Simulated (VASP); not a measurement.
# Ga2SnO (P1) in VASP: relaxation of cell and atoms with PBE

Aim: the relaxation of cell and atoms of Ga2SnO with PBE.

Program: VASP 6.6.1. These are calculated values, not measurements. Logs are shortened: lines on timing, memory, paths and dates and some standing lists are left out, and cuts for length are marked.

## 1. Starting point

The typed cell holds 8 atoms: a = 3.093 Å, b = 6.113 Å, c = 8.385 Å, α = 89.60°, β = 89.22°, γ = 86.00°.

The cell was built by a generator and needn't be a form met in nature.

## 2. Relaxation of cell and atoms, PBE

File INCAR:

```
PREC     = Normal         # precision mode
ENCUT    = 520            # plane-wave cutoff, eV
EDIFF    = 1E-5           # SCF threshold, eV
ISMEAR   = 0              # smearing method
SIGMA    = 0.15           # smearing width, eV
LREAL    = Auto         
LASPH    = True           # aspherical terms in the spheres
NELM     = 80             # most SCF steps
ALGO     = Fast           # electronic algorithm
ISIF     = 3              # what is computed and relaxed
LWAVE    = False          # write WAVECAR
LCHARG   = False          # write CHGCAR
GGA      = PE             # functional
IBRION   = 2              # ionic algorithm
NSW      = 110            # ionic steps
EDIFFG   = -0.03          # ionic threshold
ISYM     = 0            
KPAR     = 4
```

File KPOINTS:

```
Automatic mesh
0
Gamma
  7 4 3
```

File POSCAR:

```
Ga2SnO
1.0
    3.0915021800      0.1072228200      0.0210012000
    0.2144456300      6.1092119000      0.0207613000
    0.0559141600      0.0276377100      8.3842966100
Ga Sn O
4 2 2
Direct
    0.5001283900      0.0125599700      0.6742869000
    0.5540455100      0.4937949500      0.6479714700
    0.0175556700      0.2545306800      0.3371438500
    0.9988611600      0.7337144300      0.3273813300
    0.0229947600      0.0273105700      0.9944134900
    0.0007102700      0.5178314500      0.9947057800
    0.4895262700      0.2188200100      0.4915714500
    0.5017876700      0.7588693100      0.4938017000
```

Potentials or basis: VASP PAW PBE potentials, release 64 (Ga_d, Sn_d, O).

The run is started by

```bash
$ cat potpaw_PBE.64/Ga_d/POTCAR potpaw_PBE.64/Sn_d/POTCAR potpaw_PBE.64/O/POTCAR > POTCAR
$ mpirun -np 4 vasp_std > vasp.out
```

OUTCAR:

```text
PREC = Normal
   ENCUT = 520
   EDIFF = 1E-5
   ISMEAR = 0
   LREAL = Auto
   LASPH = True
   NELM = 80
   ISIF = 3
   GGA = PE
   IBRION = 2
   NSW = 110
   EDIFFG = -0.03
   ISYM = 0

 ion  position               nearest neighbor table
   1  0.500  0.013  0.674-   7 1.98   8 2.17   5 3.04   5 3.16
   2  0.554  0.494  0.648-   8 2.06   7 2.16   6 3.24
   3  0.018  0.255  0.337-   7 1.96   7 2.09   5 3.20   6 3.28
   4  0.999  0.734  0.327-   8 2.06   8 2.12   6 3.09   5 3.31
   5  0.023  0.027  0.994-   6 2.99   1 3.04   6 3.12   1 3.16   3 3.20   4 3.31
   6  0.001  0.518  0.995-   5 2.99   4 3.09   5 3.12   2 3.24   3 3.28
   7  0.490  0.219  0.492-   3 1.96   1 1.98   3 2.09   2 2.16
   8  0.502  0.759  0.494-   4 2.06   2 2.06   4 2.12   1 2.17

IMPORTANT INFORMATION: All symmetrisations will be switched off!
NOSYMM: (Re-)initialisation of all symmetry stuff for point group C_1.

----------------------------------------------------------------------------------------

                                     Primitive cell

  volume of cell :     158.1497

  direct lattice vectors                    reciprocal lattice vectors
     3.091502180  0.107222820  0.021001200     0.323875814 -0.011361480 -0.002122449
     0.214445630  6.109211900  0.020761300    -0.005680740  0.163888347 -0.000502352
     0.055914160  0.027637710  8.384296610    -0.000797186 -0.000377364  0.119277150

  length of vectors
     3.093432319  6.113009733  8.384528602     0.324081981  0.163987540  0.119280411

  position of ions in fractional coordinates (direct lattice)
     0.500128390  0.012559970  0.674286900
     0.554045510  0.493794950  0.647971470
     0.017555670  0.254530680  0.337143850
     0.998861160  0.733714430  0.327381330
     0.022994760  0.027310570  0.994413490
     0.000710270  0.517831450  0.994705780
     0.489526270  0.218820010  0.491571450
     0.501787670  0.758869310  0.493801700

  ion indices of the primitive-cell ions
   primitive index   ion index
                 1           1
                 2           2
                 3           3
                 4           4
                 5           5
                 6           6
                 7           7
                 8           8

----------------------------------------------------------------------------------------

 KPOINTS: Automatic mesh

Automatic generation of k-mesh.
 Grid dimensions read from file:
 generate k-points for:    7    4    3

 Generating k-lattice:

  Cartesian coordinates                     Fractional coordinates (reciprocal lattice)
     0.046267973 -0.001623069 -0.000303207     0.142857143  0.000000000  0.000000000
    -0.001420185  0.040972087 -0.000125588     0.000000000  0.250000000  0.000000000
    -0.000265729 -0.000125788  0.039759050    -0.000000000  0.000000000  0.333333333

  Length of vectors
     0.046297426  0.040996885  0.039760137

  Shift w.r.t. Gamma in fractional coordinates (k-lattice)
     0.000000000  0.000000000  0.000000000

 Subroutine IBZKPT returns following result:
 ===========================================

 Found     43 irreducible k-points:

 Following reciprocal coordinates:
            Coordinates               Weight
  0.000000  0.000000  0.000000      1.000000
  0.142857 -0.000000 -0.000000      2.000000
  0.285714 -0.000000 -0.000000      2.000000
  0.428571  0.000000  0.000000      2.000000
  0.000000  0.250000  0.000000      2.000000
  0.142857  0.250000 -0.000000      2.000000
[... 16 lines left out ...]
 -0.000000  0.250000  0.333333      2.000000
  0.142857  0.250000  0.333333      2.000000
 [... further k-points ...]
   k-points           NKPTS =     43   k-points in BZ     NKDIM =     43   number of bands    NBANDS=     55
   number of dos      NEDOS =    301   number of ions     NIONS =      8
   total plane-waves  NPLWV =  31104
   dimension x,y,z NGX =    18 NGY =   36 NGZ =   48
   dimension x,y,z NGXF=    36 NGYF=   72 NGZF=   96
   ions per type =               4   2   2
   NGX,Y,Z   is equivalent  to a cutoff of   9.67,  9.79,  9.52 a.u.
   NGXF,Y,Z  is equivalent  to a cutoff of  19.35, 19.58, 19.03 a.u.
 SYSTEM =  unknown system
   PREC   = normal    normal or accurate (medium, high low for compatibility)
   ISTART =      0    job   : 0-new  1-cont  2-samecut
   ICHARG =      2    charge: 1-file 2-atom 10-const
   ISPIN  =      1    spin polarized calculation?
   LNONCOLLINEAR =      F non collinear calculations
   LSORBIT =      F    spin-orbit coupling
   LASPH  =      T    aspherical Exc in radial PAW
   ENCUT  =  520.0 eV  38.22 Ry    6.18 a.u.   5.75 11.37 15.59*2*pi/ulx,y,z
   NELM   =     80;   NELMIN=  2; NELMDL= -5     # of ELM steps
   EDIFF  = 0.1E-04   stopping-criterion for ELM
   LREAL  =      T    real-space projection
   EDIFFG = -.3E-01   stopping-criterion for IOM
   NSW    =    110    number of steps for IOM
   IBRION =      2    ionic relax: 0-MD 1-quasi-New 2-CG
   NFREE  =      1    steps in history (QN), initial steepest desc. (CG)
   ISIF   =      3    stress and relaxation
   ISYM   =      0    0-nonsym 1-usesym 2-fastsym
   POTIM  = 0.5000    time-step for ionic-motion
   TEBEG  =    0.0;   TEEND  =   0.0 temperature during run
   PSTRESS=    0.0 pullay stress
   NELECT =      92.0000    total number of electrons
   NUPDOWN=      -1.0000    fix difference up-down
   EMIN   =  10.00;   EMAX   =-10.00  energy-range for DOS
   EFERMI =   0.00;   METHOD = LEGACY
   ISMEAR =     0;   SIGMA  =   0.15  broadening in eV -4-tet -1-fermi 0-gaus
   EFERMI_NEDOS =   21; number of points for ismear=-14 and -15
   IALGO  =     68    algorithm
   IMIX   =      4    mixing-type and parameters
     AMIX     =   0.40;   BMIX     =  1.00
     AMIX_MAG =   1.60;   BMIX_MAG =  1.00
  volume/ion in A,a.u.               =      19.77       133.41
  Fermi-wavevector in a.u.,A,eV,Ry     =   1.366621  2.582538 25.410946  1.867652
  Thomas-Fermi vector in A             =   2.492745
   LORBIT       =      0    0 simple, 1 ext, 2 COOP (PROOUT), +10 PAW based schemes
   GGA     = PE    functional components
   LHFCALC =     F    Hartree Fock is set to
   AEXX    =    0.0000 exact exchange contribution
   IVDW    =     0    specifies the selected vdW correction
   LEPSILON=     F    determine dielectric tensor
   LRPA    =     F    only Hartree local field effects (RPA)
 conjugate gradient relaxation of ions
 non-spin polarized calculation
 RMM-DIIS sequential band-by-band and
 Gauss-broadening in eV      SIGMA  =   0.15
  energy-cutoff  :      520.00
  volume of cell :      158.15
 maximum number of plane-waves:      4277
   NGX = 11   NGY = 23   NGZ = 31

--------------------------------------- Ionic step        1  -------------------------------------------

 number of electron      92.0000012 magnetization

 Free energy of the ion-electron system (eV)
  ---------------------------------------------------
  ext. energy  EPLUGINS =         0.00000000
  ---------------------------------------------------
  free energy    TOTEN  =       -33.29321281 eV

  energy without entropy =      -33.26513953  energy(sigma->0) =      -33.27917617

------------------------ aborting loop because EDIFF is reached ----------------------------------------

  FORCE on cell =-STRESS in cart. coord.  units (eV):
  Direction    XX          YY          ZZ          XY          YZ          ZX
  --------------------------------------------------------------------------------------
  -------------------------------------------------------------------------------------
  Total        2.1371884     -0.7712222     -0.4865676     -0.7548627     -0.9561044      0.0321237
  in kB       21.6513482     -7.8130691     -4.9293010     -7.6473344     -9.6860670      0.3254380
  external PRESSURE =       2.9696593 kB  Pullay stress =       0.0000000 kB
[... 107 lines left out ...]
  FREE ENERGIE OF THE ION-ELECTRON SYSTEM (eV)
  ---------------------------------------------------
  free  energy   TOTEN  =       -33.5075654699 eV

  energy  without entropy=      -33.4838425057  energy(sigma->0) =      -33.49570399

[... ionic steps 4 to 71 ...]

--------------------------------------- Ionic step       72  -------------------------------------------

 number of electron      92.0000025 magnetization

------------------------ aborting loop because EDIFF is reached ----------------------------------------

  FORCE on cell =-STRESS in cart. coord.  units (eV):
  Direction    XX          YY          ZZ          XY          YZ          ZX
  --------------------------------------------------------------------------------------
  -------------------------------------------------------------------------------------
  Total       -0.0344485      0.0600002      0.0057288     -0.0028187     -0.0759759     -0.0018734
  in kB       -0.3391781      0.5907595      0.0564051     -0.0277527     -0.7480551     -0.0184457
  external PRESSURE =       0.1026622 kB  Pullay stress =       0.0000000 kB
[... 69 lines left out ...]
  energy  without entropy=      -33.6426376076  energy(sigma->0) =      -33.65330510

--------------------------------------- Ionic step       74  -------------------------------------------

 number of electron      92.0000024 magnetization

 Free energy of the ion-electron system (eV)
  ---------------------------------------------------
  ext. energy  EPLUGINS =         0.00000000
  ---------------------------------------------------
  free energy    TOTEN  =       -33.66453007 eV

  energy without entropy =      -33.64315907  energy(sigma->0) =      -33.65384457

 E-fermi :   5.3651     XC(G=0): -10.0733

 val. band max:        5.3628083742   @ k =  -0.4286   0.2500   0.0000
 cond. band min:       5.4271006228   @ k =  -0.0000   0.2500   0.3333
 fundamental gap:      0.0642922486
 Fermi energy:         5.3650726244

 k-point     1 :       0.0000    0.0000    0.0000
  band No.  band energies     occupation
      1     -16.3113      2.00000
      2     -16.1862      2.00000
      3     -16.1648      2.00000
      4     -16.1380      2.00000
      5     -16.0861      2.00000
      6     -16.0720      2.00000
[... 1381 lines left out ...]
     54      10.2781      0.00000
     55      10.7116      0.00000

 [... further k-points ...]

------------------------ aborting loop because EDIFF is reached ----------------------------------------

  FORCE on cell =-STRESS in cart. coord.  units (eV):
  Direction    XX          YY          ZZ          XY          YZ          ZX
  --------------------------------------------------------------------------------------
  -------------------------------------------------------------------------------------
  Total        0.0764801      0.1548486      0.0747704     -0.0148109     -0.0803715     -0.0069105
  in kB        0.7527538      1.5240945      0.7359262     -0.1457763     -0.7910550     -0.0680165
  external PRESSURE =       1.0042581 kB  Pullay stress =       0.0000000 kB
[... 23 lines left out ...]
  FREE ENERGIE OF THE ION-ELECTRON SYSTEM (eV)
  ---------------------------------------------------
  free  energy   TOTEN  =       -33.6645300723 eV

  energy  without entropy=      -33.6431590692  energy(sigma->0) =      -33.65384457

 reached required accuracy - stopping structural energy minimisation
```

Wall time 32 min (4 MPI ranks of Intel Xeon Platinum 8488C (Sapphire Rapids), shared host); peak memory 0.33 GiB.

Results:

| Quantity | Value |
| --- | --- |
| Free energy | -33.6645 eV |
| Relaxed volume | 20.35 Å³/atom |
| Relaxed cell | a = 3.226 Å, b = 6.035 Å, c = 8.364 Å, α = 91.42°, β = 89.46°, γ = 89.81° |
| Space group after relaxing (to 0.05 Å) | P1 (No. 1) |
| Energy gained by relaxing | 46.4 meV/atom |
| Ionic steps | 74 |
| Pressure after relaxing | 0.1 GPa |
| Largest force after relaxing | 0.025 eV/Å |
| Band gap on the k mesh | none (metal or under the smearing width) |

Forces on the atoms (eV/Å):
```
Ga  -0.002 -0.013 -0.014
Ga  -0.004 -0.022 -0.004
Ga   0.004 -0.009  0.006
Ga  -0.004  0.004  0.000
Sn  -0.003  0.004 -0.019
Sn   0.008  0.013  0.007
O    0.001  0.000  0.017
O    0.001  0.023  0.007
```

Step by step:
| step | energy change (eV) | largest force (eV/Å) | pressure (GPa) | volume (Å³) |
| --- | --- | --- | --- | --- |
| 1 | 0.0000 | 0.9127 | 0.30 | 158.15 |
| 3 | -0.2144 | 0.3776 | -0.94 | 159.90 |
| 5 | -0.2632 | 0.3578 | 0.47 | 157.37 |
| 7 | -0.2909 | 0.1688 | -0.08 | 158.18 |
| 9 | -0.3033 | 0.1185 | -0.31 | 158.30 |
| 11 | -0.3081 | 0.1190 | 0.01 | 157.72 |
| 13 | -0.3143 | 0.1115 | -0.34 | 158.69 |
| 15 | -0.3223 | 0.1035 | -0.06 | 158.46 |
| 17 | -0.3259 | 0.1775 | 0.35 | 157.57 |
| 19 | -0.3365 | 0.1239 | 0.14 | 158.51 |
| 21 | -0.3430 | 0.0872 | -0.08 | 159.56 |
| 23 | -0.3448 | 0.2484 | -0.48 | 161.30 |
| 25 | -0.3456 | 0.2017 | -0.32 | 160.88 |
| 27 | -0.3456 | 0.1904 | -0.33 | 160.80 |
| 29 | -0.3487 | 0.1875 | -0.15 | 160.89 |
| 31 | -0.3500 | 0.2027 | 0.15 | 161.04 |
| 33 | -0.3502 | 0.1953 | 0.10 | 161.00 |
| 35 | -0.3546 | 0.0553 | 0.19 | 161.39 |
| 37 | -0.3554 | 0.0661 | -0.01 | 161.60 |
| 39 | -0.3554 | 0.0649 | 0.17 | 161.62 |
| 41 | -0.3566 | 0.0677 | -0.16 | 162.13 |
| 43 | -0.3588 | 0.1196 | 0.09 | 161.37 |
| 45 | -0.3589 | 0.1108 | 0.24 | 161.41 |
| 47 | -0.3597 | 0.0482 | 0.04 | 161.37 |
| 49 | -0.3607 | 0.0609 | -0.28 | 161.84 |
| 51 | -0.3607 | 0.0656 | -0.11 | 161.83 |
| 53 | -0.3617 | 0.0482 | 0.00 | 161.86 |
| 55 | -0.3625 | 0.1102 | 0.07 | 161.92 |
| 57 | -0.3643 | 0.1017 | 0.21 | 162.19 |
| 59 | -0.3673 | 0.0462 | 0.04 | 162.78 |
| 61 | -0.3677 | 0.0598 | -0.25 | 163.00 |
| 63 | -0.3677 | 0.0480 | -0.22 | 162.97 |
| 65 | -0.3682 | 0.0682 | 0.00 | 162.70 |
| 67 | -0.3697 | 0.0500 | -0.15 | 162.50 |
| 69 | -0.3702 | 0.0604 | -0.01 | 162.59 |
| 71 | -0.3703 | 0.0628 | -0.03 | 162.65 |
| 73 | -0.3708 | 0.0683 | -0.12 | 162.88 |
| 74 | -0.3713 | 0.0245 | 0.10 | 162.78 |

Final structure:
```yaml
crystal:
  lattice:
    - [3.22602, 0.00026, 0.01314]
    - [0.01966, 6.03437, -0.07527]
    - [0.04418, -0.10373, 8.36343]
  atoms:
    - { symbol: Ga, position: [0.51083, 0.00401, 0.67099] }
    - { symbol: Ga, position: [0.51126, 0.50385, 0.66544] }
    - { symbol: Ga, position: [0.01742, 0.24875, 0.33625] }
    - { symbol: Ga, position: [0.01640, 0.74413, 0.33632] }
    - { symbol: Sn, position: [0.00432, 0.01049, 0.96801] }
    - { symbol: Sn, position: [0.00014, 0.50998, 0.95385] }
    - { symbol: O, position: [0.51282, 0.24696, 0.51492] }
    - { symbol: O, position: [0.51241, 0.74926, 0.51551] }
```

Levels at points of the mesh, in eV from the Fermi level:
```tsv
k point	band 42	band 43	band 44	band 45	band 46	band 47	band 48	band 49	band 50	band 51
(0.00, 0.00, 0.00)	-3.88	-3.73	-2.99	-1.50	-0.08	1.26	1.56	2.04	3.03	4.24
(0.00, 0.50, 0.00)	-3.52	-3.34	-3.33	0.48	0.58	1.99	2.06	2.70	2.79	3.73
```

The «fundamental gap» in VASP's log is the distance between the sampled levels on either side of the Fermi energy, which even a metal has on a finite mesh.

A closer look at the VASP input:

There is a warning in the output of the VASP run above:

```
You have a (more or less) 'small supercell' and for smaller cells
it is recommended to use the reciprocal-space projection scheme!
The real-space optimization is not efficient for small cells and it
is also less accurate ...
Therefore, set LREAL=.FALSE. in the INCAR file.
```

LREAL = Auto evaluates the projectors on a real-space grid. That approximation is meant to save time in large cells, and LREAL = .FALSE. avoids its error.

So the calculation was run again with this line in the INCAR, all else as before:

```
LREAL = .FALSE.
```

The warning no longer appears.

|  | first run | second run |
| --- | --- | --- |
| energy per atom, σ → 0 (eV) | -4.2067 | -4.2067 |
| relaxed volume per atom (Å³) | 20.35 | 20.46 |
| relaxed length of the first cell vector (Å) | 3.226 | 3.229 |
| relaxed length of the second cell vector (Å) | 6.035 | 6.038 |

The relaxed cell differs a little between the runs, which may also reflect where each relaxation stopped.

Both runs used VASP 6.6.1, the later one in a build with local bug fixes that don't change this comparison. The second took 84 min on one core of an Intel Xeon 6975P-C, on a shared host.
